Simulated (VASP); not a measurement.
# TiC (Fm-3m) in VASP: further runs, part 3 of 3

VASP 6.6.1. The steps go on from the part before.

## 6. Single point, PBE

INCAR

```
SYSTEM = TiC
PREC = Accurate
ENCUT = 520
EDIFF = 1E-6
ISMEAR = -1
SIGMA = 0.05
LREAL = .FALSE.
LASPH = .TRUE.
NELM = 100
ALGO = Normal
ISIF = 2
LWAVE = .FALSE.
LCHARG = .FALSE.
GGA = PE
NBANDS = 15
KPAR = 4
```

KPOINTS

```
regular mesh
0
G
  12 12 12
  0 0 0
```

POSCAR

```
TiC
1.0
    0.0000000000      2.1593000000      2.1593000000
    2.1593000000      0.0000000000      2.1593000000
    2.1593000000      2.1593000000      0.0000000000
Ti C
1 1
Direct
    0.0000000000      0.0000000000      0.0000000000
    0.5000000000      0.5000000000      0.5000000000
```

Potentials or basis: VASP PAW PBE potentials, release 64 (Ti_sv, C).

Command:

```console
$ cat potpaw_PBE.64/Ti_sv/POTCAR potpaw_PBE.64/C/POTCAR > POTCAR
$ mpirun -np 4 vasp_std > vasp.out
```

OUTCAR:

```text
SYSTEM = TiC
   PREC = Accurate
   ENCUT = 520
   EDIFF = 1E-6
   ISMEAR = -1
   LREAL = .FALSE.
   LASPH = .TRUE.
   NELM = 100
   ISIF = 2
   GGA = PE

 ion  position               nearest neighbor table
   1  0.000  0.000  0.000-   2 2.16   2 2.16   2 2.16   2 2.16   2 2.16   2 2.16
   2  0.500  0.500  0.500-   1 2.16   1 2.16   1 2.16   1 2.16   1 2.16   1 2.16

  LATTYP: Found a face centered cubic cell.
 ALAT       =     4.3186000000

  Lattice vectors:

 A1 = (   0.0000000000,   2.1593000000,   2.1593000000)
 A2 = (   2.1593000000,   0.0000000000,   2.1593000000)
 A3 = (   2.1593000000,   2.1593000000,   0.0000000000)

Analysis of symmetry for initial positions (statically):
=====================================================================
 Subroutine PRICEL returns:
 Original cell was already a primitive cell.

 Routine SETGRP: Setting up the symmetry group for a
 face centered cubic supercell.

 Subroutine GETGRP returns: Found 48 space group operations
 (whereof 48 operations were pure point group operations)
 out of a pool of 48 trial point group operations.

The static configuration has the point symmetry O_h .

Analysis of symmetry for dynamics (positions and initial velocities):
=====================================================================
 Subroutine PRICEL returns:
 Original cell was already a primitive cell.

 Routine SETGRP: Setting up the symmetry group for a
 face centered cubic supercell.

 Subroutine GETGRP returns: Found 48 space group operations
 (whereof 48 operations were pure point group operations)
 out of a pool of 48 trial point group operations.

The dynamic configuration has the point symmetry O_h .

 Subroutine INISYM returns: Found 48 space group operations
 (whereof 48 operations are pure point group operations),
 and found     1 'primitive' translations

----------------------------------------------------------------------------------------

                                     Primitive cell

  volume of cell :      20.1358

  direct lattice vectors                    reciprocal lattice vectors
     0.000000000  2.159300000  2.159300000    -0.231556523  0.231556523  0.231556523
     2.159300000  0.000000000  2.159300000     0.231556523 -0.231556523  0.231556523
     2.159300000  2.159300000  0.000000000     0.231556523  0.231556523 -0.231556523

  length of vectors
     3.053711345  3.053711345  3.053711345     0.401067663  0.401067663  0.401067663

  position of ions in fractional coordinates (direct lattice)
     0.000000000  0.000000000  0.000000000
     0.500000000  0.500000000  0.500000000

  ion indices of the primitive-cell ions
   primitive index   ion index
                 1           1
                 2           2

----------------------------------------------------------------------------------------

 KPOINTS: regular mesh

Automatic generation of k-mesh.
 Grid dimensions read from file:
 generate k-points for:   12   12   12

 Generating k-lattice:

  Cartesian coordinates                     Fractional coordinates (reciprocal lattice)
    -0.019296377  0.019296377  0.019296377     0.083333333  0.000000000  0.000000000
     0.019296377 -0.019296377  0.019296377     0.000000000  0.083333333  0.000000000
     0.019296377  0.019296377 -0.019296377     0.000000000  0.000000000  0.083333333

  Length of vectors
     0.033422305  0.033422305  0.033422305

  Shift w.r.t. Gamma in fractional coordinates (k-lattice)
     0.000000000  0.000000000  0.000000000

 Subroutine IBZKPT returns following result:
 ===========================================

 Found     72 irreducible k-points:

 Following reciprocal coordinates:
            Coordinates               Weight
  0.000000  0.000000  0.000000      1.000000
  0.083333  0.000000  0.000000      8.000000
  0.166667  0.000000  0.000000      8.000000
  0.250000  0.000000  0.000000      8.000000
  0.333333  0.000000  0.000000      8.000000
  0.416667  0.000000  0.000000      8.000000
[... 16 lines left out ...]
  0.500000  0.166667  0.000000     24.000000
 -0.416667  0.166667  0.000000     24.000000
 [... further k-points ...]
   k-points           NKPTS =     72   k-points in BZ     NKDIM =     72   number of bands    NBANDS=     15
   number of dos      NEDOS =    301   number of ions     NIONS =      2
   total plane-waves  NPLWV =  13824
   dimension x,y,z NGX =    24 NGY =   24 NGZ =   24
   dimension x,y,z NGXF=    48 NGYF=   48 NGZF=   48
   ions per type =               1   1
   NGX,Y,Z   is equivalent  to a cutoff of  13.07, 13.07, 13.07 a.u.
   NGXF,Y,Z  is equivalent  to a cutoff of  26.13, 26.13, 26.13 a.u.
 SYSTEM =  TiC
   PREC   = accura    normal or accurate (medium, high low for compatibility)
   ISTART =      0    job   : 0-new  1-cont  2-samecut
   ICHARG =      2    charge: 1-file 2-atom 10-const
   ISPIN  =      1    spin polarized calculation?
   LNONCOLLINEAR =      F non collinear calculations
   LSORBIT =      F    spin-orbit coupling
   LASPH  =      T    aspherical Exc in radial PAW
   ENCUT  =  520.0 eV  38.22 Ry    6.18 a.u.   5.68  5.68  5.68*2*pi/ulx,y,z
   NELM   =    100;   NELMIN=  2; NELMDL= -5     # of ELM steps
   EDIFF  = 0.1E-05   stopping-criterion for ELM
[... 8 lines left out ...]
   TEBEG  =    0.0;   TEEND  =   0.0 temperature during run
   PSTRESS=    0.0 pullay stress
   NELECT =      16.0000    total number of electrons
   NUPDOWN=      -1.0000    fix difference up-down
   EMIN   =  10.00;   EMAX   =-10.00  energy-range for DOS
   EFERMI =   0.00;   METHOD = LEGACY
   ISMEAR =    -1;   SIGMA  =   0.05  broadening in eV -4-tet -1-fermi 0-gaus
   EFERMI_NEDOS =   21; number of points for ismear=-14 and -15
   IALGO  =     38    algorithm
   IMIX   =      4    mixing-type and parameters
     AMIX     =   0.40;   BMIX     =  1.00
     AMIX_MAG =   1.60;   BMIX_MAG =  1.00
  volume/ion in A,a.u.               =      10.07        67.94
  Fermi-wavevector in a.u.,A,eV,Ry     =   1.516323  2.865436 31.283015  2.299237
  Thomas-Fermi vector in A             =   2.625728
   LORBIT       =      0    0 simple, 1 ext, 2 COOP (PROOUT), +10 PAW based schemes
   GGA     = PE    functional components
   LHFCALC =     F    Hartree Fock is set to
   AEXX    =    0.0000 exact exchange contribution
   IVDW    =     0    specifies the selected vdW correction
   LEPSILON=     F    determine dielectric tensor
   LRPA    =     F    only Hartree local field effects (RPA)
 non-spin polarized calculation
  energy-cutoff  :      520.00
  volume of cell :       20.14
 maximum number of plane-waves:       560
   NGX = 11   NGY = 11   NGZ = 11

 number of electron      16.0000002 magnetization

 Free energy of the ion-electron system (eV)
  ---------------------------------------------------
  ext. energy  EPLUGINS =         0.00000000
  ---------------------------------------------------
  free energy    TOTEN  =       -18.70876431 eV

  energy without entropy =      -18.70635149  energy(sigma->0) =      -18.70755790

 E-fermi :   9.5546     XC(G=0): -12.7441

 val. band max:        9.5152969633   @ k =   0.1667   0.1667   0.0000
 cond. band min:       9.6266032166   @ k =   0.4167   0.3333   0.0000
 fundamental gap:      0.1113062533
 Fermi energy:         9.5546259457

 k-point     1 :       0.0000    0.0000    0.0000
  band No.  band energies     occupation
      1     -47.0470      2.00000
      2     -23.0663      2.00000
      3     -23.0663      2.00000
      4     -23.0663      2.00000
      5      -2.9211      2.00000
      6      10.2135      0.00000
      7      10.2135      0.00000
      8      10.2135      0.00000
      9      11.2066      0.00000
     10      11.2066      0.00000
     11      11.2066      0.00000
     12      11.2484      0.00000
     13      11.2484      0.00000
     14      20.1315      0.00000
     15      23.5854      0.00000
[... 397 lines left out ...]
 k-point    24 :      -0.4167    0.1667    0.0000
  band No.  band energies     occupation
      1     -46.9637      2.00000
      2     -23.5264      2.00000
      3     -23.2084      2.00000
      4     -23.1345      2.00000
      5       0.3742      2.00000
      6       4.2680      2.00000
      7       6.5600      2.00000
      8       6.8388      2.00000
      9      12.2763      0.00000
     10      12.3464      0.00000
     11      13.4151      0.00000
     12      16.2141      0.00000
     13      17.1984      0.00000
     14      19.6399      0.00000
     15      23.8966      0.00000

 [... further k-points ...]
[... 5 lines left out ...]
  --------------------------------------------------------------------------------------
  -------------------------------------------------------------------------------------
  Total        0.3484770      0.3484770      0.3484770      0.0000000     -0.0000000      0.0000000
  in kB       27.7278231     27.7278231     27.7278231      0.0000000     -0.0000000      0.0000000
  external PRESSURE =      27.7278231 kB  Pullay stress =       0.0000000 kB

 VOLUME and BASIS-vectors are now :
 -----------------------------------------------------------------------------
  energy-cutoff  :      520.00
  volume of cell :       20.14
      direct lattice vectors                 reciprocal lattice vectors
     0.000000000  2.159300000  2.159300000    -0.231556523  0.231556523  0.231556523
     2.159300000  0.000000000  2.159300000     0.231556523 -0.231556523  0.231556523
     2.159300000  2.159300000  0.000000000     0.231556523  0.231556523 -0.231556523

 POSITION                                       TOTAL-FORCE (eV/Angst)
 -----------------------------------------------------------------------------------
      0.00000      0.00000      0.00000        -0.000000     -0.000000     -0.000000
      2.15930      2.15930      2.15930         0.000000      0.000000      0.000000
 -----------------------------------------------------------------------------------
    total drift:                                0.000000     -0.000000     -0.000000

  FREE ENERGIE OF THE ION-ELECTRON SYSTEM (eV)
  ---------------------------------------------------
  free  energy   TOTEN  =       -18.7087643135 eV

  energy  without entropy=      -18.7063514943  energy(sigma->0) =      -18.70755790
```

Wall time 8.6 s (4 MPI ranks of Intel Xeon Platinum 8259CL at 2.50GHz (Skylake/Cascade Lake), shared host); peak memory 0.14 GiB.

Results:

| Item | Value |
| --- | --- |
| Free energy | -18.7088 eV |
| Pressure | 2.8 GPa |
| Band gap on the k mesh | none (metal or under the smearing width) |

## 7. The runs side by side

```csv
level,potentials or basis,gap on the mesh (eV),pressure (GPa)
PBEsol,"VASP PAW PBE potentials, release 64 (Ti_sv, C)",none,-4.3
LDA,"VASP PAW LDA potentials, release 64 (Ti_sv, C)",none,-9.9
PBE,"VASP PAW PBE potentials, release 64 (Ti_sv, C)",none,2.8
```

Alike in all rows: task single point; no spin polarisation; cell as given; k mesh 12 × 12 × 12; cutoff (eV) 520; smearing fermi-dirac 0.05 eV.

Caveats: the PAW data sets were made with another functional, which shifts forces and pressure a little (some runs).

Total energies depend on the potentials used, so only differences within one code and one set of settings carry meaning.

The «fundamental gap» in VASP's log is the distance between the sampled levels on either side of the Fermi energy, which even a metal has on a finite mesh.
